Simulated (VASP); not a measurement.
# Si5S (P-6m2) in VASP: notebook, part 2 of 2

VASP 6.6.1. The steps go on from the part before.

## 3. Relaxation of cell and atoms, PBE

This run uses another cell than the first one, of 15.69 Å³/atom.

Contents of INCAR:

```
SYSTEM = Si5S
PREC = Accurate
ENCUT = 600
EDIFF = 1E-6
ISMEAR = 0
SIGMA = 0.1
LREAL = .False.
LASPH = .True.
NELM = 60
ALGO = Normal
ISIF = 3
LWAVE = .False.
LCHARG = .False.
GGA = PE
IBRION = 2
NSW = 100
EDIFFG = -0.01
```

Contents of KPOINTS:

```
regular mesh
0
Gamma
  18 18 4
  0 0 0
```

Contents of POSCAR:

```
Si5S
1.0
    2.5793641903      0.0000000000      0.0000000000
   -1.2896820951      2.2337949144      0.0000000000
    0.0000000000      0.0000000000     16.3402341561
Si S
5 1
Direct
    0.6666666667      0.3333333333      0.8171372244
    0.3333333333      0.6666666667      0.6600255027
    0.6666666667      0.3333333333      0.5000000000
    0.3333333333      0.6666666667      0.3399744973
    0.6666666667      0.3333333333      0.1828627756
    0.3333333333      0.6666666667      0.0000000000
```

Potentials or basis: VASP PAW PBE potentials, release 64 (Si, S).

Started as:

```sh
> cat potpaw_PBE.64/Si/POTCAR potpaw_PBE.64/S/POTCAR > POTCAR
> mpirun -np 1 vasp_std > vasp.out
```

OUTCAR:

```text
SYSTEM = Si5S
   PREC = Accurate
   ENCUT = 600
   EDIFF = 1E-6
   ISMEAR = 0
   LREAL = .False.
   LASPH = .True.
   NELM = 60
   ISIF = 3
   GGA = PE
   IBRION = 2
   NSW = 100
   EDIFFG = -0.01

 ion  position               nearest neighbor table
   1  0.667  0.333  0.817-   2 2.97   2 2.97   2 2.97
   2  0.333  0.667  0.660-   1 2.97   1 2.97   1 2.97   3 3.01   3 3.01   3 3.01
   3  0.667  0.333  0.500-   2 3.01   4 3.01   2 3.01   4 3.01   2 3.01   4 3.01
   4  0.333  0.667  0.340-   5 2.97   5 2.97   5 2.97   3 3.01   3 3.01   3 3.01
   5  0.667  0.333  0.183-   4 2.97   4 2.97   4 2.97
   6  0.333  0.667  0.000-

  LATTYP: Found a hexagonal cell.
 ALAT       =     2.5793641903
 C/A-ratio  =     6.3349852718

  Lattice vectors:

 A1 = (   2.5793641903,   0.0000000000,   0.0000000000)
 A2 = (  -1.2896820951,   2.2337949144,   0.0000000000)
 A3 = (   0.0000000000,   0.0000000000,  16.3402341561)

Analysis of symmetry for initial positions (statically):
=====================================================================
 Subroutine PRICEL returns:
 Original cell was already a primitive cell.

 Routine SETGRP: Setting up the symmetry group for a
 hexagonal supercell.

 Subroutine GETGRP returns: Found 12 space group operations
 (whereof 12 operations were pure point group operations)
 out of a pool of 24 trial point group operations.

The static configuration has the point symmetry D_3h.

Analysis of symmetry for dynamics (positions and initial velocities):
=====================================================================
 Subroutine PRICEL returns:
 Original cell was already a primitive cell.

 Routine SETGRP: Setting up the symmetry group for a
 hexagonal supercell.

 Subroutine GETGRP returns: Found 12 space group operations
 (whereof 12 operations were pure point group operations)
 out of a pool of 24 trial point group operations.
[... 146 lines left out ...]
 NGX is ok and might be reduce to    24
   NGX = 11   NGY = 11   NGZ = 65

--------------------------------------- Ionic step        1  -------------------------------------------

 number of electron      26.0000000 magnetization

 Free energy of the ion-electron system (eV)
  ---------------------------------------------------
  ext. energy  EPLUGINS =         0.00000000
  ---------------------------------------------------
  free energy    TOTEN  =       -27.29471940 eV

  energy without entropy =      -27.28019805  energy(sigma->0) =      -27.28745872

------------------------ aborting loop because EDIFF is reached ----------------------------------------

  FORCE on cell =-STRESS in cart. coord.  units (eV):
  Direction    XX          YY          ZZ          XY          YZ          ZX
  --------------------------------------------------------------------------------------
  -------------------------------------------------------------------------------------
  Total        1.7286069      1.7286069     -3.6041040      0.0000000      0.0000000      0.0000000
  in kB       29.4166073     29.4166073    -61.3329216      0.0000000      0.0000000      0.0000000
  external PRESSURE =      -0.8332357 kB  Pullay stress =       0.0000000 kB
[... 101 lines left out ...]
  FREE ENERGIE OF THE ION-ELECTRON SYSTEM (eV)
  ---------------------------------------------------
  free  energy   TOTEN  =       -27.4811650406 eV

  energy  without entropy=      -27.4695542554  energy(sigma->0) =      -27.47535965

[... ionic steps 4 to 14 ...]

--------------------------------------- Ionic step       15  -------------------------------------------

 number of electron      25.9999999 magnetization

------------------------ aborting loop because EDIFF is reached ----------------------------------------
[... 75 lines left out ...]
--------------------------------------- Ionic step       17  -------------------------------------------

 number of electron      25.9999999 magnetization

 Free energy of the ion-electron system (eV)
  ---------------------------------------------------
  ext. energy  EPLUGINS =         0.00000000
  ---------------------------------------------------
  free energy    TOTEN  =       -27.56483082 eV

  energy without entropy =      -27.54979322  energy(sigma->0) =      -27.55731202

 E-fermi :   9.4066     XC(G=0): -11.0626

 val. band max:        9.4037407640   @ k =   0.1111   0.1111   0.0000
 cond. band min:       9.4098082116   @ k =   0.5000  -0.0000   0.0000
 fundamental gap:      0.0060674477
 Fermi energy:         9.4066142791

 k-point     1 :       0.0000    0.0000    0.0000
  band No.  band energies     occupation
      1      -6.5977      2.00000
      2      -4.9243      2.00000
      3      -4.3464      2.00000
      4      -3.0057      2.00000
      5      -1.6881      2.00000
      6       0.4596      2.00000
[... 457 lines left out ...]
      4       2.2277      2.00000
      5       2.9104      2.00000
      6       3.4772      2.00000
[... 9 lines left out ...]
     16      10.4543      0.00000
     17      10.9726      0.00000

 [... further k-points ...]
[... 5 lines left out ...]
  --------------------------------------------------------------------------------------
  -------------------------------------------------------------------------------------
  Total        0.0577344      0.0577344      0.0236410      0.0000000     -0.0000000      0.0000000
  in kB        1.0252909      1.0252909      0.4198349      0.0000000     -0.0000000      0.0000000
  external PRESSURE =       0.8234722 kB  Pullay stress =       0.0000000 kB
[... 21 lines left out ...]
  FREE ENERGIE OF THE ION-ELECTRON SYSTEM (eV)
  ---------------------------------------------------
  free  energy   TOTEN  =       -27.5648308229 eV

  energy  without entropy=      -27.5497932161  energy(sigma->0) =      -27.55731202

 reached required accuracy - stopping structural energy minimisation
```

OSZICAR:

```text
N       E                     dE             d eps       ncg     rms          rms(c)
DAV:   1     0.761675960156E+02    0.76168E+02   -0.11918E+04  3774   0.147E+03
DAV:   2    -0.209848525539E+02   -0.97152E+02   -0.95409E+02  4943   0.186E+02
[... 193 lines left out ...]
       N       E                     dE             d eps       ncg     rms          rms(c)
DAV:   1    -0.275654178860E+02   -0.79368E-03   -0.17479E-02  3904   0.710E-01    0.158E-01
DAV:   2    -0.275655625753E+02   -0.14469E-03   -0.54693E-03  5008   0.341E-01    0.118E-01
DAV:   3    -0.275649223945E+02    0.64018E-03   -0.38628E-03  5044   0.278E-01    0.596E-02
DAV:   4    -0.275648500039E+02    0.72391E-04   -0.51298E-04  4986   0.116E-01    0.264E-02
DAV:   5    -0.275648300539E+02    0.19950E-04   -0.11439E-04  4965   0.592E-02    0.119E-02
DAV:   6    -0.275648308229E+02   -0.76900E-06   -0.66917E-06  4162   0.157E-02
  17 F= -.27564831E+02 E0= -.27557312E+02  d E =-.206718E-03
```

It took 30 min on 1 thread of Intel Xeon Platinum 8488C (Sapphire Rapids), shared host; peak memory 0.4 GiB.

What came out:

* Free energy: -27.5648 eV
* Relaxed volume: 15.04 Å³/atom
* Relaxed cell: a = 2.688 Å, b = 2.688 Å, c = 14.421 Å, α = 90.00°, β = 90.00°, γ = 120.00°
* Space group after relaxing (to 0.1 Å): P-6m2 (No. 187)
* Energy gained by relaxing: 45.0 meV/atom
* Ionic steps: 17
* Pressure after relaxing: 0.1 GPa
* Largest force after relaxing: 0.008 eV/Å

Forces on the atoms (eV/Å):
```
Si   0.000  0.000 -0.008
Si   0.000  0.000  0.004
Si   0.000  0.000  0.000
Si   0.000  0.000 -0.004
Si   0.000  0.000  0.008
S    0.000  0.000  0.000
```

Step by step:
| step | energy change (eV) | largest force (eV/Å) | pressure (GPa) | volume (Å³) |
| --- | --- | --- | --- | --- |
| 1 | 0.0000 | 0.3307 | -0.08 | 94.15 |
| 2 | -0.1223 | 0.1900 | -1.17 | 93.98 |
| 3 | -0.1864 | 0.0873 | -1.75 | 93.65 |
| 4 | -0.2260 | 0.2091 | -1.72 | 92.55 |
| 5 | -0.2300 | 0.1543 | -1.96 | 93.20 |
| 6 | -0.2416 | 0.1383 | -1.85 | 92.90 |
| 7 | -0.2474 | 0.1649 | 1.26 | 89.19 |
| 8 | -0.2543 | 0.1555 | -0.11 | 90.75 |
| 9 | -0.2593 | 0.0883 | 0.07 | 90.48 |
| 10 | -0.2606 | 0.0559 | 0.22 | 90.26 |
| 11 | -0.2607 | 0.0471 | 0.26 | 90.18 |
| 12 | -0.2693 | 0.0263 | -0.30 | 90.69 |
| 13 | -0.2693 | 0.0268 | -0.30 | 90.68 |
| 14 | -0.2694 | 0.0352 | -0.18 | 90.56 |
| 15 | -0.2699 | 0.0164 | -0.23 | 90.57 |
| 16 | -0.2699 | 0.0176 | -0.23 | 90.57 |
| 17 | -0.2701 | 0.0084 | 0.08 | 90.22 |

Final structure:
```cif
data_structure
_symmetry_space_group_name_H-M 'P 1'
_symmetry_Int_Tables_number 1
_cell_length_a 2.6877
_cell_length_b 2.6877
_cell_length_c 14.4211
_cell_angle_alpha 90.000
_cell_angle_beta 90.000
_cell_angle_gamma 120.000
_cell_volume 90.22
loop_
_atom_site_label
_atom_site_type_symbol
_atom_site_fract_x
_atom_site_fract_y
_atom_site_fract_z
_atom_site_occupancy
Si1 Si 0.66667 0.33333 0.81452 1
Si2 Si 0.33333 0.66667 0.65892 1
Si3 Si 0.66667 0.33333 0.50000 1
Si4 Si 0.33333 0.66667 0.34108 1
Si5 Si 0.66667 0.33333 0.18548 1
S1 S 0.33333 0.66667 0.00000 1
```

Caveat: the highest band isn't always empty, so the run may have too few bands.

Checking the settings:

There is a warning in the output of one of the VASP runs behind these results (Si5S, PBE, 18×18×4 mesh):

```
Your highest band is occupied at some k-points! Unless you are
performing a calculation for an insulator or semiconductor, without
unoccupied bands, you have included TOO FEW BANDS!! Please increase
the parameter NBANDS in file INCAR to ensure that the highest band
is unoccupied at all k-points. It is always recommended to include
a few unoccupied bands to accelerate the convergence of
molecular-dynamics runs (even for insulators or semiconductors),
since the presence of unoccupied bands improves wavefunction
prediction and helps to suppress 'band-crossings'.
```

With 17 bands the highest one wasn't always empty. A run without an empty band can't tell whether further states should be occupied, and if they should, its results are off.

The run was repeated with this line in the INCAR, all else as before:

```
NBANDS = 24
```

The warning no longer appears.

|  | first run | second run |
| --- | --- | --- |
| energy per atom, σ → 0 (eV) | -4.5929 | -4.5980 |
| relaxed volume per atom (Å³) | 15.04 | 15.08 |
| relaxed length of the first cell vector (Å) | 2.688 | 2.678 |
| relaxed length of the third cell vector (Å) | 14.421 | 14.568 |

With the change the energy per atom falls by 0.0051 eV. As far as this setting goes, the second run's values are the better ones. But the second run ends far from its input cell, whose plane waves it kept, so it should be relaxed again from there. The other settings and the input cell are as before, and weren't tested.

Both runs used VASP 6.6.1, the later one in a build with local bug fixes that don't change this comparison. The second took 31 min on one core of an Intel Xeon Platinum 8375C, on a shared host.
